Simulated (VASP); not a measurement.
# What goes wrong when the modes of P are computed with a bad input, part 2 of 2

Some phonon runs on P get a fault in the input on purpose. Which of them show, and how? The starting structure is a measured crystal structure from the Crystallography Open Database.

VASP 6.6.1.

Results so far: reference B2u 459.6 cm⁻¹; finite displacements, else as the reference B2u 457.7 cm⁻¹.

## (4) Modes with a structure that was not relaxed

Level of this step: LDA; plane waves and PAW (P) (VASP).

A slip made on purpose: a structure that was not relaxed. Against step 2 the input has another starting structure (also changed: NELM).

Contents of INCAR:

```
SYSTEM = P
PREC = Accurate
ENCUT = 450
EDIFF = 1E-08
NELM = 60
ISMEAR = 0
SIGMA = 0.05
LREAL = .FALSE.
ALGO = Normal
GGA = CA
NBANDS = 16
LORBIT = 11
LWAVE = .FALSE.
LCHARG = .FALSE.
KPAR = 8
IBRION = 8
ISIF = 2
```

Contents of POSCAR:

```
P
1.0
    1.6582000000     -5.2420000000      0.0000000000
    1.6582000000      5.2420000000      0.0000000000
    0.0000000000      0.0000000000      4.3793000000
P
4
Direct
    0.3983800000      0.6016200000      0.4193200000
    0.1016200000      0.8983800000      0.9193200000
    0.6016200000      0.3983800000      0.5806800000
    0.8983800000      0.1016200000      0.0806800000
```

Contents of KPOINTS:

```
Automatic mesh
0
Gamma
10 10 8
0 0 0
```

The projector-augmented-wave data sets are P (LDA family, release 64).

Command:

```
mpirun -np 8 vasp_std
```

Log:

```text
[... set-up lines as in an earlier step ...]
 entering main loop
       N       E                     dE             d eps       ncg     rms          rms(c)
DAV:   1     0.513139505257E+02    0.51314E+02   -0.76903E+03  4960   0.945E+02
DAV:   2    -0.211562167552E+02   -0.72470E+02   -0.70038E+02  6768   0.153E+02
DAV:   3    -0.242754906251E+02   -0.31193E+01   -0.31075E+01  6784   0.345E+01
DAV:   4    -0.243078544558E+02   -0.32364E-01   -0.32356E-01  6248   0.422E+00
[...]
DAV:  11    -0.240657342414E+02    0.17271E-05   -0.77169E-06  6128   0.189E-02    0.103E-02
DAV:  12    -0.240657342130E+02    0.28444E-07   -0.56503E-07  6984   0.450E-03    0.326E-03
DAV:  13    -0.240657342144E+02   -0.14488E-08   -0.67082E-08  5896   0.148E-03
   1 F= -.24065734E+02 E0= -.24065517E+02  d E =-.434983E-03
 Linear response reoptimize wavefunctions to high precision
DAV:   1    -0.240657342139E+02    0.49499E-09   -0.10676E-08  6552   0.587E-04
DAV:   2    -0.240657342140E+02   -0.32287E-10   -0.32500E-10  3304   0.122E-04
 Linear response DOF=           3
 Linear response progress:
[...]
RMM:  10    -0.552787213769E-01    0.31960E-07    0.50485E-08 13200   0.354E-05    0.819E-06
RMM:  11    -0.552787645938E-01   -0.43217E-07    0.20179E-08 13416   0.206E-05    0.267E-06
RMM:  12    -0.552787724081E-01   -0.78143E-08    0.32859E-08 13095   0.162E-05    0.806E-07
 first order change of Fermi-energy   0.98391E-01
 force on displaced ion       1 direction 2 :   0.000  -8.706   0.512
 Linear response progress:
  Degree of freedom:   3/  3
       N       E                     dE             d eps       ncg     rms          rms(c)
RMM:   1    -0.581980488475E-01   -0.58198E-01   -0.59263E-05 18985   0.150E+00
RMM:   2    -0.511107472076E-01    0.70873E-02   -0.39787E-03 11567   0.382E-01    0.161E-01
RMM:   3    -0.510374511615E-01    0.73296E-04   -0.17535E-04 12158   0.750E-02    0.879E-02
RMM:   4    -0.510603624154E-01   -0.22911E-04   -0.21771E-05 12178   0.365E-02    0.215E-02
[...]
RMM:  12    -0.510741330134E-01   -0.37724E-07   -0.60794E-09 12846   0.167E-05    0.721E-07
RMM:  13    -0.510741215421E-01    0.11471E-07    0.50062E-09  8764   0.144E-05    0.321E-07
RMM:  14    -0.510740965061E-01    0.25036E-07    0.24514E-09  5594   0.142E-05    0.491E-08
 first order change of Fermi-energy  -0.98789E+00
 force on displaced ion       1 direction 3 :   0.000   0.546 -12.484
 Linear response finished
```

The job ended after 3.2 min (8 MPI ranks of Intel Xeon Platinum 8259CL at 2.50GHz (Skylake/Cascade Lake), shared host; peak memory 6.2 GiB).

OUTCAR, selected parts (step 4):

```text
  Total       -1.6548104     -0.8007344     -1.3236026      0.0000000     -0.0000000      0.0000000
  in kB      -34.8249257    -16.8511854    -27.8547695      0.0000000     -0.0000000      0.0000000
  external PRESSURE =     -26.5102935 kB  Pullay stress =       0.0000000 kB

 POSITION                                       TOTAL-FORCE (eV/Angst)
 -----------------------------------------------------------------------------------
      1.65820      1.06538      1.83633         0.000000     -0.009860     -0.053281
      1.65820      4.17662      4.02598         0.000000      0.009860     -0.053281
      1.65820     -1.06538      2.54297         0.000000      0.009860      0.053281
      1.65820     -4.17662      0.35332         0.000000     -0.009860      0.053281
 -----------------------------------------------------------------------------------
    total drift:                               -0.000000     -0.000000     -0.000000

[... 1 part as in an earlier step ...]

[... 1 further part left out ...]
```

With a structure that was not relaxed the modes are at the top B2u 452.6, Ag (2) 440.5 cm⁻¹, at the bottom B1g 181.2, B1u 96.6 cm⁻¹, with 5 more of the listed ones between; the largest shift is +18.2 cm⁻¹, in B3g (2), from the reference.

## (5) Modes with a k mesh far too coarse

A slip made on purpose: a k mesh far too coarse. Against step 2 the input has a 2×2×2 mesh (also changed: NELM and KPAR).

INCAR: that of step 4 with these lines changed.

```diff
@@ -14,3 +14,2 @@
 LCHARG = .FALSE.
-KPAR = 8
 IBRION = 8
```

Contents of POSCAR:

```
P
1.0
    1.6525692286     -5.0835773120      0.0000000000
    1.6525692286      5.0835773120      0.0000000000
    0.0000000000      0.0000000000      4.1301415726
P
4
Direct
    0.3937304081      0.6062695919      0.4284824036
    0.1062695919      0.8937304081      0.9284824036
    0.6062695919      0.3937304081      0.5715175964
    0.8937304081      0.1062695919      0.0715175964
```

Contents of KPOINTS:

```
Automatic mesh
0
Gamma
2 2 2
0 0 0
```

Command:

```
mpirun -np 8 vasp_std
```

Log:

```text
[banner, memory and clock lines left out]
running    8 mpi-ranks, on    1 nodes
[...]
[... a notice as in an earlier step ...]

 LDA part: xc-table for (Slater(with rela. corr.)+CA(PZ))
 , standard interpolation
 POSCAR, INCAR and KPOINTS ok, starting setup
[...]
entering main loop
       N       E                     dE             d eps       ncg     rms          rms(c)
DAV:   1     0.489933959375E+02    0.48993E+02   -0.79844E+03   192   0.968E+02
DAV:   2    -0.203502626522E+02   -0.69344E+02   -0.66107E+02   264   0.149E+02
DAV:   3    -0.232128742230E+02   -0.28626E+01   -0.28536E+01   256   0.330E+01
DAV:   4    -0.232389375758E+02   -0.26063E-01   -0.26060E-01   248   0.377E+00
[...]
DAV:  12    -0.229252056866E+02    0.25020E-06   -0.15376E-06   248   0.722E-03    0.366E-03
DAV:  13    -0.229252056888E+02   -0.22587E-08   -0.26401E-07   248   0.322E-03    0.156E-03
DAV:  14    -0.229252056856E+02    0.31944E-08   -0.19994E-08   184   0.794E-04
   1 F= -.22925206E+02 E0= -.22925206E+02  d E =-.487946E-13
[...]
RMM:  13    -0.553342305481E-01   -0.59524E-07    0.13209E-05   278   0.923E-05    0.160E-07
RMM:  14    -0.553342521609E-01   -0.21613E-07    0.12433E-05   224   0.921E-05    0.106E-07
RMM:  15    -0.553342507189E-01    0.14420E-08    0.12421E-05   216   0.920E-05    0.436E-08
 first order change of Fermi-energy   0.32449E+00
 force on displaced ion       1 direction 2 :   0.000  -8.650   0.048
 Linear response progress:
  Degree of freedom:   3/  3
       N       E                     dE             d eps       ncg     rms          rms(c)
RMM:   1    -0.528164781698E-01   -0.52816E-01    0.26853E-02   469   0.143E+00
RMM:   2    -0.505448007527E-01    0.22717E-02   -0.68950E-03   305   0.310E-01    0.168E-01
RMM:   3    -0.501707871554E-01    0.37401E-03   -0.95827E-04   317   0.767E-02    0.918E-02
RMM:   4    -0.501605576583E-01    0.10229E-04   -0.24143E-04   316   0.309E-02    0.366E-02
[...]
RMM:  13    -0.501629848867E-01   -0.44768E-08   -0.31277E-06   308   0.101E-04    0.576E-07
RMM:  14    -0.501629931844E-01   -0.82976E-08   -0.28978E-06   219   0.101E-04    0.185E-07
RMM:  15    -0.501629848319E-01    0.83525E-08   -0.29653E-06   204   0.101E-04    0.765E-08
 first order change of Fermi-energy  -0.73243E+00
 force on displaced ion       1 direction 3 :   0.000   0.106 -11.683
 Linear response finished
```

Wall time 8.8 s (8 MPI ranks); peak memory 1 GiB; 66 s of CPU time.

OUTCAR, selected parts (step 5):

```text
  Total        5.4099208     -1.0442573     -0.6417048      0.0000000      0.0000000      0.0000000
  in kB      124.9043214    -24.1098268    -14.8156895      0.0000000      0.0000000      0.0000000
  external PRESSURE =      28.6596017 kB  Pullay stress =       0.0000000 kB

 POSITION                                       TOTAL-FORCE (eV/Angst)
 -----------------------------------------------------------------------------------
      1.65257      1.08046      1.76969         0.000000     -0.751140     -0.162103
      1.65257      4.00312      3.83476         0.000000      0.751140     -0.162103
      1.65257     -1.08046      2.36045         0.000000      0.751140      0.162103
      1.65257     -4.00312      0.29538         0.000000     -0.751140      0.162103
 -----------------------------------------------------------------------------------
    total drift:                                0.000000      0.000000     -0.000000

[... 1 part as in an earlier step ...]

[... 1 further part left out ...]
```

With a k mesh far too coarse the modes are at the top Au 487.7, B2g 444.8 cm⁻¹, at the bottom B1g 188.7, B1u -103.4 cm⁻¹, with 5 more of the listed ones between; B1u, real with the reference, turns imaginary. Imaginary, given as negative numbers: B1u.

## (6) Modes with one-sided displacements

A slip made on purpose: one-sided displacements. Against step 2 the input has IBRION = 6, NFREE = 1 and POTIM = 0.015 (also changed: NELM and NSW).

INCAR: that of step 5 with these lines changed.

```diff
@@ -14,3 +14,7 @@
 LCHARG = .FALSE.
-IBRION = 8
+KPAR = 8
+IBRION = 6
+NFREE = 1
+POTIM = 0.015
+NSW = 1
 ISIF = 2
```

POSCAR is that of step 5.

Contents of KPOINTS:

```
Automatic mesh
0
Gamma
10 10 8
0 0 0
```

Command:

```
mpirun -np 8 vasp_std
```

Log:

```text
[... set-up lines as in an earlier step ...]
 entering main loop
       N       E                     dE             d eps       ncg     rms          rms(c)
[... 13 cycles as in an earlier step ...]
   1 F= -.24115363E+02 E0= -.24115204E+02  d E =-.318123E-03
[...]
2 F= -.24114145E+02 E0= -.24113986E+02  d E =-.319486E-03
[...]
3 F= -.24114432E+02 E0= -.24114281E+02  d E =-.300823E-03
[...]
4 F= -.24113959E+02 E0= -.24113794E+02  d E =-.330103E-03
 Finite differences progress:
  Degree of freedom:   3/  3
  Displacement:        1/  1
  Total:               3/  3
```

Run time: 88 s. Hardware: 8 MPI ranks; peak memory 3.7 GiB; 11 min of CPU time.

OUTCAR, selected parts (step 6):

```text
  Total       -0.0573956      0.0269976     -0.2104521      0.0000000     -0.0790872      0.0000000
  in kB       -1.3251507      0.6233207     -4.8589196      0.0000000     -1.8259661      0.0000000
  external PRESSURE =      -1.8535832 kB  Pullay stress =       0.0000000 kB

 POSITION                                       TOTAL-FORCE (eV/Angst)
 -----------------------------------------------------------------------------------
      1.65257      1.08046      1.78469         0.000000      0.008735     -0.186499
      1.65257      4.00312      3.83476         0.000000     -0.014187      0.029832
      1.65257     -1.08046      2.36045         0.000000     -0.008507      0.010033
      1.65257     -4.00312      0.29538         0.000000      0.013959      0.146635
 -----------------------------------------------------------------------------------
    total drift:                               -0.000000     -0.000003     -0.000033

  FREE ENERGIE OF THE ION-ELECTRON SYSTEM (eV)
  ---------------------------------------------------
  free  energy   TOTEN  =       -24.1139587407 eV

  energy  without entropy=      -24.1136286379  energy(sigma->0) =      -24.11379369

[... 2 parts as in an earlier step ...]

[... 1 further part left out ...]
[key lines of the parts left out:]
E-fermi :   7.5040
```

With one-sided displacements the modes are at the top B2u 454.5, Ag (2) 438.9 cm⁻¹, at the bottom B1g 178.7, B1u 102.9 cm⁻¹, with 5 more of the listed ones between; the largest shift is -6.0 cm⁻¹, in B3g (2), from finite displacements, else as the reference.

## (7) Modes with a cutoff far too low

A slip made on purpose: a cutoff far too low. Against step 2 the input has ENCUT = 140 (also changed: NELM).

Contents of INCAR:

```
SYSTEM = P
PREC = Accurate
ENCUT = 140
EDIFF = 1E-08
NELM = 60
ISMEAR = 0
SIGMA = 0.05
LREAL = .FALSE.
ALGO = Normal
GGA = CA
NBANDS = 16
LORBIT = 11
LWAVE = .FALSE.
LCHARG = .FALSE.
KPAR = 8
IBRION = 8
ISIF = 2
```

POSCAR is that of step 6.

KPOINTS is that of step 6.

Command:

```
mpirun -np 8 vasp_std
```

Log:

```text
[... set-up lines as in an earlier step ...]
 entering main loop
       N       E                     dE             d eps       ncg     rms          rms(c)
DAV:   1     0.103854563918E+02    0.10385E+02   -0.37499E+03  5120   0.365E+02
DAV:   2    -0.233363003665E+02   -0.33722E+02   -0.32824E+02  7144   0.953E+01
DAV:   3    -0.241774382444E+02   -0.84114E+00   -0.83962E+00  5896   0.160E+01
DAV:   4    -0.241818413376E+02   -0.44031E-02   -0.44025E-02  6664   0.127E+00
[...]
DAV:  12    -0.239560972263E+02    0.59531E-07   -0.28866E-07  6264   0.299E-03    0.638E-03
DAV:  13    -0.239560972136E+02    0.12697E-07   -0.39922E-08  5552   0.119E-03    0.230E-03
DAV:  14    -0.239560972101E+02    0.35316E-08   -0.12922E-08  3168   0.650E-04
   1 F= -.23956097E+02 E0= -.23955905E+02  d E =-.385201E-03
 Linear response reoptimize wavefunctions to high precision
DAV:   1    -0.239560972102E+02   -0.14279E-09   -0.20333E-09  4680   0.272E-04
DAV:   2    -0.239560972102E+02   -0.12733E-10   -0.19022E-10  2848   0.784E-05
 Linear response DOF=           3
 Linear response progress:
[...]
RMM:   8    -0.537320332946E-01   -0.34236E-07   -0.13141E-07 12683   0.149E-04    0.760E-05
RMM:   9    -0.537319857945E-01    0.47500E-07    0.65732E-08 12934   0.381E-05    0.245E-05
RMM:  10    -0.537319883275E-01   -0.25331E-08   -0.14458E-08 12951   0.136E-05    0.512E-06
 first order change of Fermi-energy  -0.23315E+00
 force on displaced ion       1 direction 2 :   0.000 -10.220   0.853
 Linear response progress:
  Degree of freedom:   3/  3
       N       E                     dE             d eps       ncg     rms          rms(c)
RMM:   1    -0.518254046459E-01   -0.51825E-01    0.45111E-02 18526   0.131E+00
RMM:   2    -0.483360650599E-01    0.34893E-02   -0.26946E-03 11591   0.306E-01    0.177E-01
RMM:   3    -0.482717421759E-01    0.64323E-04   -0.45778E-05 12094   0.544E-02    0.995E-02
RMM:   4    -0.483047749297E-01   -0.33033E-04    0.14260E-05 12131   0.339E-02    0.233E-02
[...]
RMM:  12    -0.483518421903E-01    0.31081E-07   -0.11553E-08  9097   0.454E-06    0.474E-07
RMM:  13    -0.483518668375E-01   -0.24647E-07   -0.17238E-08  5979   0.411E-06    0.155E-07
RMM:  14    -0.483518824103E-01   -0.15573E-07   -0.17769E-08  3719   0.396E-06    0.447E-08
 first order change of Fermi-energy  -0.99761E+00
 force on displaced ion       1 direction 3 :   0.000   0.867 -14.676
 Linear response finished
```

It took 61 s on 8 MPI ranks; peak memory 1.7 GiB; 5.9 min of CPU time.

OUTCAR, selected parts (step 7):

```text
  Total       -1.8669618     -2.5993359     -2.2972510      0.0000000      0.0000000      0.0000000
  in kB      -43.1044376    -60.0135008    -53.0389606      0.0000000      0.0000000      0.0000000
  external PRESSURE =     -52.0522997 kB  Pullay stress =       0.0000000 kB

 POSITION                                       TOTAL-FORCE (eV/Angst)
 -----------------------------------------------------------------------------------
      1.65257      1.08046      1.76969         0.000000      0.286455      0.261485
      1.65257      4.00312      3.83476         0.000000     -0.286455      0.261485
      1.65257     -1.08046      2.36045         0.000000     -0.286455     -0.261485
      1.65257     -4.00312      0.29538         0.000000      0.286455     -0.261485
 -----------------------------------------------------------------------------------
    total drift:                                0.000000     -0.000000     -0.000000

[... 1 part as in an earlier step ...]

[... 1 further part left out ...]
```

With a cutoff far too low the modes are at the top B2u 496.0, Ag (2) 482.6 cm⁻¹, at the bottom B1g 181.1, B1u 83.4 cm⁻¹, with 5 more of the listed ones between; the largest shift is +43.7 cm⁻¹, in Au, from the reference.

## (8) Comparison

| run | B2u | Ag (2) | B2g | Au | Ag (1) | B3g (1) | B1g | B1u | imaginary modes, each partner counted | method | core minutes |
| --- | --- | --- | --- | --- | --- | --- | --- | --- | --- | --- | --- |
| reference | 459.6 | 443.4 | 421.9 | 415.1 | 356.2 | 215.4 | 178.8 | 101.4 | 0 | perturbation theory | 38.3 |
| finite displacements, else as the reference | 457.7 | 443.3 | 420.1 | 414.6 | 356.0 | 215.3 | 178.7 | 100.3 | 0 | finite displacements | 43.5 |
| a structure that was not relaxed | 452.6 | 440.5 | 415.7 | 406.2 | 340.2 | 220.3 | 181.2 | 96.6 | 0 | perturbation theory | 25.7 |
| a k mesh far too coarse | 426.2 | 436.5 | 444.8 | 487.7 | 356.7 | 195.1 | 188.7 | -103.4 | 1 | perturbation theory | 1.17 |
| one-sided displacements | 454.5 | 438.9 | 420.1 | 414.5 | 351.2 | 214.9 | 178.7 | 102.9 | 0 | finite displacements | 11.7 |
| a cutoff far too low | 496.0 | 482.6 | 459.3 | 458.8 | 395.0 | 226.6 | 181.1 | 83.4 | 0 | perturbation theory | 8.13 |

Modes are in cm⁻¹, degenerate ones as one, matched between runs by symmetry and order. A number in brackets counts the listed modes of one symmetry from the lowest. The symmetry labels come from an automatic analysis and can be wrong where levels nearly coincide. Between the highest four and the lowest four, 1 more is left out. Core minutes are wall time times ranks of the run shown, on a shared host.

## (9) Results

```json
{"B2u, reference": "459.6 cm⁻¹", "B1u, reference": "101.4 cm⁻¹", "B2u, finite displacements, else as the reference": "457.7 cm⁻¹", "B1u, finite displacements, else as the reference": "100.3 cm⁻¹", "B2u, a structure that was not relaxed": "452.6 cm⁻¹", "B1u, a structure that was not relaxed": "96.6 cm⁻¹", "B2u, a k mesh far too coarse": "426.2 cm⁻¹", "B1u, a k mesh far too coarse": "-103.4 cm⁻¹", "B2u, one-sided displacements": "454.5 cm⁻¹", "B1u, one-sided displacements": "102.9 cm⁻¹", "B2u, a cutoff far too low": "496.0 cm⁻¹", "B1u, a cutoff far too low": "83.4 cm⁻¹"}
```

**Reading.** Finished, but with signs in the output that stand out against the reference: a structure that was not relaxed, with modes off by up to +18 cm⁻¹, in B3g (2) (signs: a pressure of -2.7 GPa on the undisplaced cell and forces of up to 0.05 eV/Å on the undisplaced atoms); a k mesh far too coarse, with B1u turned imaginary (signs: a pressure of 2.9 GPa on the undisplaced cell, forces of up to 0.77 eV/Å on the undisplaced atoms and imaginary modes); a cutoff far too low, with modes off by up to +44 cm⁻¹, in Au (signs: a pressure of -5.2 GPa on the undisplaced cell and forces of up to 0.39 eV/Å on the undisplaced atoms). Finished, and of the signs looked for here (warnings, stress, forces, entropy, moments, translations away from zero, imaginary modes) none stands out against the reference by the marks set here, though the list of modes is off: one-sided displacements, with modes off by up to -6.0 cm⁻¹, in B3g (2). Runs with finite displacements are held against the sound run of that kind. The reference (perturbation theory) and the sound run with finite displacements differ by -1.9 cm⁻¹ in B2u themselves, and which lies nearer isn't tested. Further runs on this material are not shown.

## A fault in the set-up: too coarse a k mesh for the modes

This part doesn't show the input or log of the run discussed here.

The reference modes, of the phonon run of P at LDA with a 10×10×8 mesh, ENCUT = 450, a volume of 17.35 Å³ an atom and SIGMA = 0.05, come from a 10×10×8 mesh. Force constants can need a much denser mesh than the energy does, above all for a soft mode, which is a small difference of large terms, or where a displacement moves states near the Fermi level. VASP doesn't warn of that.

Below, "first run" is the phonon run of P at LDA with a 10×10×8 mesh, ENCUT = 450, a volume of 17.35 Å³ an atom and SIGMA = 0.05, whose input and log are not printed here. The reruns have denser meshes. Changes from the first run's INCAR to the rerun's:

```diff
-KPAR = 8
```

The rerun's KPOINTS:

```
Automatic mesh
0
Gamma
38 38 30
0 0 0
```

KPAR sets how the ranks divide the work, and VASP may round the number of bands up to suit it. The runs side by side (optical modes are numbered from each first run's own lowest and followed by their patterns; imaginary ones are negative):

| run | k mesh | optical mode 1 (cm⁻¹) | optical mode 2 (cm⁻¹) | optical mode 4 (cm⁻¹) | wall time |
| --- | --- | --- | --- | --- | --- |
| first run | 10×10×8 | 101.4 | 178.8 | 356.2 | 4.8 min on 8 ranks |
| the same again | 10×10×8 | 101.4 | 178.8 | 356.2 | 1.8 min on 8 ranks |
| test | 14×14×10 | 78.7 | 180.0 | 360.4 | 3.8 min on 8 ranks |
| test | 18×18×14 | 93.0 | 179.8 | 358.4 | 9.1 min on 16 ranks |
| test | 22×22×16 | 89.8 | 179.9 | 357.7 | 13 min on 16 ranks |
| test | 26×26×20 | 93.0 | 179.9 | 359.5 | 18 min on 32 ranks |
| test | 32×32×24 | 92.6 | 179.6 | 359.1 | 62 min on 8 ranks |
| rerun | 38×38×30 | 91.5 | 179.7 | 358.9 | 2.3 h on 8 ranks |

The last three rows agree within 1.6 cm⁻¹, though the series still drifts, so more may remain. The first run was on 8 MPI ranks of Intel Xeon Platinum 8259CL at 2.50GHz (Skylake/Cascade Lake), shared host. The later ones used another build of VASP 6.6.1, on AMD EPYC (Zen 3 and Zen 4) in virtual machines on shared hosts, so their times compare only roughly.

Optical mode 1 goes from 101.4 to 91.5 cm⁻¹ (-9.8 %). The rerun replaces the reference's values. Runs above that weren't repeated still carry their own mesh's error, and shouldn't be taken as converged.

[Lines on the potential files, build, host, timing and source positions are cut from VASP's logs without a mark.]

[Logs are printed without paths, hosts, clocks, repeated set-up lines and the standing remarks that a program may print on its own settings, such as how far it seeks lower states.]

[Hosts, paths, dates, database ids (printed as entryN), source tags and the programs' standing remarks are cut or masked in the printed files.]
